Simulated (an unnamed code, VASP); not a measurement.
# WSe2: VASP beside the unnamed code

One calculation is typed for both programs; each brings its own data sets. How far apart do they land? The cell is taken from a series of runs on this material, whose earlier steps may have relaxed, scaled, displaced or heated it; both programs get it as it stands.

Program: the unnamed code. Level of theory: plane waves, with VASP 6.6.1 beside it; PBE0 form with 90 % exact exchange with an exact-exchange share of 0.9. Results are calculated unless marked as measured.

## Step 1: Starting point

It takes space group P6_3/mmc (No. 194, hexagonal). The conventional cell has a = 3.290 Å, b = 3.290 Å, c = 12.970 Å, α = 90.00°, β = 90.00°, γ = 120.00°. Nearest to W lie 6 Se at 2.53 Å. Nearest to Se lie 3 W at 2.53 Å. Farther neighbours and most contacts between anions are not listed.

As a file:

```xyz
6
Lattice="3.2900 0.0000 0.0000 -1.6450 2.8492 0.0000 0.0000 0.0000 12.9700" Properties=species:S:1:pos:R:3 pbc="T T T"
W     0.0000    1.8995    3.2425
W     1.6450    0.9497    9.7275
Se    0.0000    1.8995    8.0544
Se    1.6450    0.9497    1.5694
Se    0.0000    1.8995   11.4006
Se    1.6450    0.9497    4.9156
```

## Step 2: VASP: G0W0 gap, PBE0 form with 90 % exact exchange with an exact-exchange share of 0.9

Quasiparticle shifts depend on high empty states and on the cores, so they are the hardest test of two PAW sets.

Lines of VASP's logs that name or quote its potential files are left out.

The run reads the wave functions of an earlier VASP run, which isn't shown here.

INCAR reads:

```
SYSTEM = WSe2
PREC = Accurate
ENCUT = 340
ISMEAR = 0
SIGMA = 0.01
LREAL = .FALSE.
LHFCALC = .TRUE.
AEXX = 0.9
GGA = PE
LASPH = .TRUE.
NBANDS = 544
PRECFOCK = Fast
ALGO = EVGW0
NELMGW = 1
ENCUTGW = 150
NOMEGA = 64
NBANDSGW = 48
LWAVE = .FALSE.
LCHARG = .FALSE.
```

POSCAR reads:

```
WSe2
1.0
    3.2900000000      0.0000000000      0.0000000000
   -1.6450000000      2.8492235785      0.0000000000
    0.0000000000      0.0000000000     12.9700000000
W Se
2 4
Direct
    0.3333333333      0.6666666667      0.2500000000
    0.6666666667      0.3333333333      0.7500000000
    0.3333333333      0.6666666667      0.6210000000
    0.6666666667      0.3333333333      0.1210000000
    0.3333333333      0.6666666667      0.8790000000
    0.6666666667      0.3333333333      0.3790000000
```

KPOINTS reads:

```
Automatic mesh
0
Gamma
6 6 2
0 0 0
```

The projector-augmented-wave data sets are W_sv_GW and Se_GW (PBE family, release 64).

Command:

```console
> mpirun -np 16 vasp_std
```

Numbers of over 12 decimals in the logs are rounded to 6 here.

The program printed:

```text
[banner, memory and clock lines left out]
running   16 mpi-ranks, on    1 nodes
 distrk:  each k-point on   16 cores,    1 groups
 distr:  one band on    1 cores,   16 groups

 POSCAR found type information on POSCAR W Se
 POSCAR found :  2 types and       6 ions
|                                                                             |
|           W    W    AA    RRRRR   N    N  II  N    N   GGGG   !!!           |
|           W    W   A  A   R    R  NN   N  II  NN   N  G    G  !!!           |
|           W    W  A    A  R    R  N N  N  II  N N  N  G       !!!           |
|           W WW W  AAAAAA  RRRRR   N  N N  II  N  N N  G  GGG   !            |
|           WW  WW  A    A  R   R   N   NN  II  N   NN  G    G                |
|           W    W  A    A  R    R  N    N  II  N    N   GGGG   !!!           |
|                                                                             |
|     For optimal performance we recommend to set                             |
|       NCORE = 2 up to number-of-cores-per-socket                            |
|     NCORE specifies how many cores store one orbital (NPAR=cpu/NCORE).      |
|     This setting can greatly improve the performance of VASP for DFT.       |
|     The default, NCORE=1 might be grossly inefficient on modern             |
|     multi-core architectures or massively parallel machines. Do your [...]  |
|     Unfortunately you need to use the default for GW and RPA                |
|     calculations (for HF NCORE is supported but not extensively tested      |
|     yet).                                                                   |
|                                                                             |

|                                                                             |
|           W    W    AA    RRRRR   N    N  II  N    N   GGGG   !!!           |
|           W    W   A  A   R    R  NN   N  II  NN   N  G    G  !!!           |
|           W    W  A    A  R    R  N N  N  II  N N  N  G       !!!           |
|           W WW W  AAAAAA  RRRRR   N  N N  II  N  N N  G  GGG   !            |
|           WW  WW  A    A  R   R   N   NN  II  N   NN  G    G                |
|           W    W  A    A  R    R  N    N  II  N    N   GGGG   !!!           |
|                                                                             |
|     The default for ENCUTGWSOFT is different in this version of VASP.       |
|     please manually set ENCUTGWSOFT =150 in the INCAR file.                 |
|                                                                             |

 LDA part: xc-table for (Slater+PW92), standard interpolation
 found WAVECAR, reading the header
 POSCAR, INCAR and KPOINTS ok, starting setup
 FFT: planning ... GRIDC
 FFT: planning ... GRID_SOFT
 FFT: planning ... GRID
 reading WAVECAR
 the WAVECAR file was read successfully
 initial charge from wavefunction

 The Fermi energy was updated, please check that it is located mid-gap
 values below the HOMO (VB) or above the LUMO (CB) will cause erroneous energies
 E-fermi :   6.6061

 calculate exact exchange contribution
 the WAVEDER file was read successfully
energies w=
    0.000    0.000    2.169    0.000    4.334    0.000    6.490    0.000
    8.634    0.000   10.762    0.000   12.871    0.000   14.958    0.000
   17.022    0.000   19.060    0.000   21.073    0.000   23.060    0.000
   25.022    0.000   26.958    0.000   28.870    0.000   30.760    0.000
   32.629    0.000   34.480    0.000   36.314    0.000   38.136    0.000
   39.947    0.000   41.750    0.000   43.549    0.000   45.346    0.000
   47.147    0.000   48.953    0.000   50.770    0.000   52.601    0.000
   54.450    0.000   56.323    0.000   58.224    0.000   60.159    0.000
   62.134    0.000   64.154    0.000   66.226    0.000   68.359    0.000
   70.560    0.000   72.838    0.000   75.203    0.000   77.668    0.000
   80.244    0.000   82.946    0.000   85.792    0.000   88.799    0.000
   91.990    0.000   95.389    0.000   99.028    0.000  102.939    0.000
  107.166    0.000  111.755    0.000  116.767    0.000  122.272    0.000
  128.357    0.000  135.131    0.000  142.727    0.000  151.317    0.000
  161.119    0.000  172.419    0.000  185.598    0.000  201.174    0.000
  219.867    0.000  242.718    0.000  271.272    0.000  307.948    0.000
 responsefunction array rank=     528
 LDA part: xc-table for (Slater+PW92), standard interpolation

 allocating   4 responsefunctions rank=   528
 shmem allocating  64 responsefunctions rank=   528
 response function shared by NCSHMEM nodes    1
 Doing            4  frequencies on each core in blocks of           64
NQ=   1    0.0000    0.0000    0.0000,
|.........|.........|.........|.........|.........|.........|.........|.........
 performed       2670000 updates of chi_q(r,r)
 total number of BLAS operations       5843.73 Gflops
NQ=   2    0.1667    0.0000    0.0000,
|.........|.........|.........|.........|.........|.........|.........|.........
 performed       7742000 updates of chi_q(r,r)
 total number of BLAS operations      16399.28 Gflops
NQ=   3    0.3333    0.0000    0.0000,
|.........|.........|.........|.........|.........|.........|.........|.........
 performed      12814000 updates of chi_q(r,r)
 total number of BLAS operations      26707.93 Gflops
NQ=   4    0.5000    0.0000    0.0000,
|.........|.........|.........|.........|.........|.........|.........|.........
 performed      16529000 updates of chi_q(r,r)
 total number of BLAS operations      34682.53 Gflops
NQ=   5    0.1667    0.1667    0.0000,
|.........|.........|.........|.........|.........|.........|.........|.........
 performed      21601000 updates of chi_q(r,r)
 total number of BLAS operations      45279.52 Gflops
NQ=   6    0.3333    0.1667    0.0000,
|.........|.........|.........|.........|.........|.........|.........|.........
 performed      27300000 updates of chi_q(r,r)
 total number of BLAS operations      56953.78 Gflops
NQ=   7    0.3333    0.3333    0.0000,
|.........|.........|.........|.........|.........|.........|.........|.........
 performed      30492000 updates of chi_q(r,r)
 total number of BLAS operations      63212.24 Gflops
NQ=   8    0.0000    0.0000    0.5000,
|.........|.........|.........|.........|.........|.........|.........|.........
 performed      33162000 updates of chi_q(r,r)
 total number of BLAS operations      68944.77 Gflops
NQ=   9    0.1667    0.0000    0.5000,
|.........|.........|.........|.........|.........|.........|.........|.........
 performed      38234000 updates of chi_q(r,r)
 total number of BLAS operations      79583.27 Gflops
NQ=  10    0.3333    0.0000    0.5000,
|.........|.........|.........|.........|.........|.........|.........|.........
 performed      43306000 updates of chi_q(r,r)
 total number of BLAS operations      89647.93 Gflops
NQ=  11    0.5000    0.0000    0.5000,
|.........|.........|.........|.........|.........|.........|.........|.........
 performed      47021000 updates of chi_q(r,r)
 total number of BLAS operations      97317.61 Gflops
NQ=  12    0.1667    0.1667    0.5000,
|.........|.........|.........|.........|.........|.........|.........|.........
 performed      52093000 updates of chi_q(r,r)
 total number of BLAS operations     107708.23 Gflops
NQ=  13    0.3333    0.1667    0.5000,
|.........|.........|.........|.........|.........|.........|.........|.........
 performed      57792000 updates of chi_q(r,r)
 total number of BLAS operations     119474.96 Gflops
NQ=  14    0.3333    0.3333    0.5000,
|.........|.........|.........|.........|.........|.........|.........|.........
 performed      60984000 updates of chi_q(r,r)
 total number of BLAS operations     126118.47 Gflops
 resolving degeneracies of screened two electron integrals

 calculate QP shifts <psi_nk| G(iteration)W_0 |psi_nk>: iteration 1
 entering main loop
```

Hardware: 16 MPI ranks of AMD EPYC 7R43 (Zen 3), shared host.

From OUTCAR (step 2):

```text
ion  position               nearest neighbor table
   1  0.333  0.667  0.250-   4 2.53   6 2.53   4 2.53   6 2.53   4 2.53   6 2.53
   2  0.667  0.333  0.750-   3 2.53   5 2.53   3 2.53   5 2.53   3 2.53   5 2.53
   3  0.333  0.667  0.621-   2 2.53   2 2.53   2 2.53
   4  0.667  0.333  0.121-   1 2.53   1 2.53   1 2.53
   5  0.333  0.667  0.879-   2 2.53   2 2.53   2 2.53
   6  0.667  0.333  0.379-   1 2.53   1 2.53   1 2.53

  LATTYP: Found a hexagonal cell.
 ALAT       =     3.2900000000
 C/A-ratio  =     3.9422492401

 Subroutine GETGRP returns: Found 24 space group operations
 (whereof 12 operations were pure point group operations)

The static configuration has the point symmetry D_3d.
 The point group associated with its full space group is D_6h.

 Found     14 irreducible k-points:

   k-points           NKPTS =     14   k-points in BZ     NKDIM =     72   number of bands    NBANDS=    544

   dimension x,y,z NGX =    20 NGY =   20 NGZ =   80
   dimension x,y,z NGXF=    40 NGYF=   40 NGZF=  160

   ENCUT  =  340.0 eV  24.99 Ry    5.00 a.u.   4.95  4.95 19.50*2*pi/ulx,y,z

   NELECT =      52.0000    total number of electrons

  energy-cutoff  :      340.00
  volume of cell :      121.58
      direct lattice vectors                 reciprocal lattice vectors
     3.290000000  0.000000000  0.000000000     0.303951368  0.175486404  0.000000000
    -1.645000000  2.849223579  0.000000000     0.000000000  0.350972808  0.000000000
     0.000000000  0.000000000 12.970000000     0.000000000  0.000000000  0.077101002

 k-points in reciprocal lattice and weights: Automatic mesh
   0.00000000  0.00000000  0.00000000       0.014
   0.16666667  0.00000000  0.00000000       0.083
   0.33333333  0.00000000  0.00000000       0.083
   0.50000000  0.00000000  0.00000000       0.042
   0.16666667  0.16666667  0.00000000       0.083
   0.33333333  0.16666667  0.00000000       0.167
   0.33333333  0.33333333  0.00000000       0.028
   0.00000000  0.00000000  0.50000000       0.014
   0.16666667  0.00000000  0.50000000       0.083
[...]
0.33333333  0.16666667  0.50000000       0.167
   0.33333333  0.33333333  0.50000000       0.028

 E-fermi :   6.6061

 QP shifts <psi_nk| G(iteration)W_0 |psi_nk>: iteration 1
 for sc-GW calculations column KS-energies equals QP-energies in previous step
 and V_xc(KS)=  KS-energies - (<T + V_ion + V_H > + <T+V_H+V_ion>^1  + <V_x>^1)
 k-point   1 :       0.0000    0.0000    0.0000
  band No.  KS-energies  QP-energies   sigma(KS)   V_xc(KS)     V^pw_x(r,r')   Z            occupation Imag(sigma)
    ...
     23       1.7599       3.7883     -15.0630     -17.4339     -16.2095       0.8555       2.0000       0.1283
     24       1.8641       4.1092     -13.7818     -16.3946     -15.3264       0.8592       2.0000       0.1456
     25       2.3040       4.2826     -14.2217     -16.5476     -15.2228       0.8507       2.0000       0.1317
     26       3.8721       5.5675     -15.0067     -16.9919     -15.6595       0.8541       2.0000       0.0989
     27      11.6365      10.0177     -13.1813     -11.2690      -9.4639       0.8465       0.0000      -0.2031
     28      11.6365      10.0177     -13.1813     -11.2690      -9.4639       0.8465       0.0000      -0.2031
     29      11.6875      10.0105     -13.2781     -11.3024      -9.4106       0.8488       0.0000      -0.1951
     30      11.6875      10.0105     -13.2781     -11.3024      -9.4106       0.8488       0.0000      -0.1951
    ...

 k-point   2 :       0.1667    0.0000    0.0000
  band No.  KS-energies  QP-energies   sigma(KS)   V_xc(KS)     V^pw_x(r,r')   Z            occupation Imag(sigma)
    ...
     23       1.0171       3.3064     -13.9651     -16.6407     -15.5059       0.8556       2.0000       0.1510
     24       1.9197       4.1629     -13.7799     -16.3876     -15.3154       0.8602       2.0000       0.1439
     25       2.2666       4.2776     -14.4570     -16.8243     -15.4965       0.8495       2.0000       0.1334
     26       2.9331       4.8068     -14.7167     -16.9125     -15.5916       0.8534       2.0000       0.1169
     27      10.3267       8.8250     -12.6726     -10.9115      -9.0576       0.8527       0.0000      -0.1807
     28      11.0049       9.4450     -13.3070     -11.4677      -9.6325       0.8481       0.0000      -0.1916
     29      11.1001       9.5131     -13.2997     -11.4250      -9.5713       0.8465       0.0000      -0.1983
     30      11.2182       9.5391     -13.0879     -11.1185      -9.1648       0.8527       0.0000      -0.1922
    ...

 k-point   3 :       0.3333    0.0000    0.0000
  band No.  KS-energies  QP-energies   sigma(KS)   V_xc(KS)     V^pw_x(r,r')   Z            occupation Imag(sigma)
    ...
     23       1.2901       3.5658     -14.1819     -16.8483     -15.6929       0.8535       2.0000       0.1524
     24       1.4322       3.5858     -14.0417     -16.5819     -15.2433       0.8478       2.0000       0.1520
     25       1.4961       3.7414     -14.3118     -16.9389     -15.7682       0.8547       2.0000       0.1477
     26       1.7028       3.8414     -14.2458     -16.7642     -15.4225       0.8492       2.0000       0.1462
     27      10.1242       8.6158     -13.0393     -11.2647      -9.3604       0.8500       0.0000      -0.1855
     28      10.7052       9.0261     -14.2899     -12.2952     -10.3572       0.8418       0.0000      -0.2041
     29      10.9475       9.2235     -14.4449     -12.3906     -10.4437       0.8392       0.0000      -0.2111
     30      11.1171       9.4693     -13.6680     -11.7139      -9.7953       0.8433       0.0000      -0.2085
    ...

 k-point   4 :       0.5000    0.0000    0.0000
  band No.  KS-energies  QP-energies   sigma(KS)   V_xc(KS)     V^pw_x(r,r')   Z            occupation Imag(sigma)
    ...
     23       1.5670       3.7756     -13.4803     -16.0660     -14.7377       0.8542       2.0000       0.1446
     24       1.6521       3.8819     -13.8316     -16.4275     -15.3011       0.8590       2.0000       0.1439
     25       1.8208       3.9816     -13.8787     -16.4093     -15.0718       0.8539       2.0000       0.1407
     26       1.9571       4.1508     -13.9928     -16.5429     -15.4011       0.8602       2.0000       0.1384
     27      11.1262       9.2429     -15.3183     -13.0553     -11.0347       0.8322       0.0000      -0.2320
     28      11.1832       9.4813     -13.4816     -11.4603      -9.5118       0.8420       0.0000      -0.2188
     29      11.1944       9.2978     -15.3143     -13.0307     -11.0070       0.8305       0.0000      -0.2348
     30      11.6739       9.8249     -14.6803     -12.4598     -10.4702       0.8327       0.0000      -0.2442
    ...

[... 4 further parts left out ...]
```

## A fault in the set-up: too few frequencies

One setting of VASP's run of step 2 needs a second look, although the log doesn't warn of it: the frequency grid. The input set NOMEGA = 64 and nothing else about the grid, which reaches 308 eV with a spacing of 2.13 eV near 10 eV. A coarse grid also brings a wide broadening, because the default CSHIFT goes as OMEGAMAX/NOMEGA, and that shifts the quasiparticle levels.

The rerun takes more frequencies, sets the end of the grid's dense part (OMEGAMAX), and fixes CSHIFT so that grid and broadening can be tested one at a time. After a fresh ground state and empty bands, the GW step runs with these changes:

```diff
-NOMEGA = 64
+NOMEGA = 384
+MAXMEM = 1400
+OMEGAMAX = 30
+CSHIFT = 0.2
```

MAXMEM only caps each rank's memory. Started by `mpirun -np 32 vasp_std`, it gives these band edges in OUTCAR:

```text
 k-point   1 :       0.0000    0.0000    0.0000
  band No.  KS-energies  QP-energies   sigma(KS)   V_xc(KS)     V^pw_x(r,r')   Z            occupation Imag(sigma)
    ...
     26       3.8721       5.5648     -15.0128     -16.9919     -15.6595       0.8553       2.0000       0.0055
    ...
 k-point   5 :       0.1667    0.1667    0.0000
  band No.  KS-energies  QP-energies   sigma(KS)   V_xc(KS)     V^pw_x(r,r')   Z            occupation Imag(sigma)
    ...
     27       9.3369       7.9592     -12.5450     -10.9420      -9.0859       0.8594       0.0000      -0.0272
```

The series that tests it:

| run | NOMEGA | OMEGAMAX (eV) | CSHIFT (eV) | spacing near 10 eV (eV) | gap (eV) |
| --- | --- | --- | --- | --- | --- |
| first run | 64 | default | default | 2.13 | 2.436 |
| the same again | 64 | default | default | 2.13 | 2.436 |
| test | 192 | 30 | 0.4 | 0.30 | 2.400 |
| test | 192 | 30 | 0.2 | 0.30 | 2.392 |
| rerun | 384 | 30 | 0.2 | 0.15 | 2.394 |

Doubling the grid from 192 to 384 points moves the gap by 2 meV. Halving the broadening from 0.4 to 0.2 eV moves it by 7 meV. The rerun is thus converged in the frequency integration to about 0.02 eV. Differences are taken before rounding. The first run was on 16 MPI ranks of AMD EPYC 7R43 (Zen 3), shared host. The new runs used another build of VASP 6.6.1, on 32 MPI ranks of AMD EPYC (Zen 3) in a virtual machine, shared host.

The quasiparticle gap on this mesh is 2.39 eV, not 2.44 eV: the first grid put it 0.04 eV (2 %) too high. The smallest direct gap goes from 2.79 to 2.76 eV. Any other number that rests on VASP's first quasiparticle levels is still that of the coarse grid. The reruns keep the bands, response cutoff and k mesh of the first, so they say nothing about convergence in those.

(Part 1 of 2 ends here.)

[Lines on the potential files, build, host, timing and source positions are cut from VASP's logs without a mark.]

[Logs are printed without paths, hosts, clocks, repeated set-up lines and the standing remarks that a program may print on its own settings, such as how far it seeks lower states.]

[Hosts, paths, dates, database ids (printed as entryN), source tags and the programs' standing remarks are cut or masked in the printed files.]
